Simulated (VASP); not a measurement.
Here is a VASP 6.6.1 calculation.

File POSCAR:

```
Si
1.0
    0.0000000000      2.7494323955      2.6908804370
    2.7494323955      0.0000000000      2.6908804370
    2.7494323955      2.7494323955      0.0000000000
Si
2
Direct
    0.0000000000      0.0000000000      0.0000000000
    0.2500000000      0.2500000000      0.2500000000
```

File INCAR.step1:

```
ALGO = Normal
EDIFF = 1E-8
ENCUT = 500
GGA = PS
ISMEAR = 0
LASPH = True
LCHARG = False
LREAL = False
LWAVE = True
NELM = 60
PREC = Accurate
SIGMA = 0.01
```

The input INCAR.step2:

```
ALGO = Exact
EDIFF = 1E-8
ENCUT = 500
GGA = PS
ISMEAR = 0
ISTART = 1
LASPH = True
LCHARG = False
LOPTICS = True
LREAL = False
LWAVE = True
NBANDS = 227
NELM = 1
PREC = Accurate
SIGMA = 0.01
```

The input INCAR.step3:

```
ALGO = EVGW0
EDIFF = 1E-8
ENCUT = 500
ENCUTGW = 180.0
GGA = PS
ISMEAR = 0
ISTART = 1
LASPH = True
LCHARG = False
LREAL = False
LWAVE = False
NBANDS = 227
NBANDSGW = 12
NELMGW = 1
NOMEGA = 96
OMEGAMAX = 20
PREC = Accurate
PRECFOCK = Fast
SIGMA = 0.01
```

KPOINTS

```
k-points
0
Gamma
  4 4 4
```

Potentials or basis: VASP PAW PBE potentials, release 64 (Si_GW).

Command:

```bash
$ cat potpaw_PBE.64/Si_GW/POTCAR > POTCAR
$ cp INCAR.step1 INCAR
$ mpirun -np 1 vasp_std > vasp.out
$ cp INCAR.step2 INCAR
$ mpirun -np 1 vasp_std > vasp.out
$ cp INCAR.step3 INCAR
$ mpirun -np 1 vasp_std > vasp.out
```

Q: What does it give for the quasiparticle gap?

A: 1.00 eV.

Q: Predict the least direct quasiparticle gap.

A: 3.03 eV.

Q: Estimate the least direct gap of the starting levels on the mesh.

A: 2.35 eV.

Q: What does it give for the band gap of the starting levels on the mesh?

A: 0.39 eV.

Caveat: the k points lie up to 0.50 Å⁻¹ apart; screening cutoff and mesh are small and nothing is extrapolated, so the quasiparticle values aren't converged.

Time and hardware: the VASP run behind this (2 atoms in its input) needed 2.4 min of wall time on one MPI rank of Intel Xeon 6975P-C (Granite Rapids). The host was shared with other jobs, which can slow a run.

A closer look at the VASP input:

The output of the VASP run above holds a warning:

```
Automatic setting of frequency mesh for GW failed. Frequency mesh
properly not suitable for determining QP energies. Consider
increasing number of kpoints.
```

The frequency grid, with NOMEGA = 96 and OMEGAMAX = 20, is too coarse for a Kohn–Sham gap of 0.39 eV. The warning speaks of k-points, but it appears when OMEGAMAX/NOMEGA is more than about half the Kohn–Sham gap, and a denser frequency grid ends it on the same k mesh.

The run was repeated with this line in the INCAR, all else as before:

```
NOMEGA = 192
```

The warning no longer appears. A third run, with NOMEGA = 288, tests whether that is enough.

|  | first run | second run | third run |
| --- | --- | --- | --- |
| quasiparticle gap (eV) | 1.00 | 0.99 | 1.00 |
| least direct quasiparticle gap (eV) | 3.03 | 3.02 | 3.02 |

Here the coarse grid did little harm: the three values of the gap lie within 0.01 eV, and those of the direct gap within 0.01 eV. That could only be known by checking. The k mesh, the bands and the response cutoff are unchanged, so this says nothing about their convergence.

All runs used VASP 6.6.1, the later ones in a build with local bug fixes that don't change this comparison. The second took 184 s on one core of an Intel Xeon 6975P-C, on a shared host.
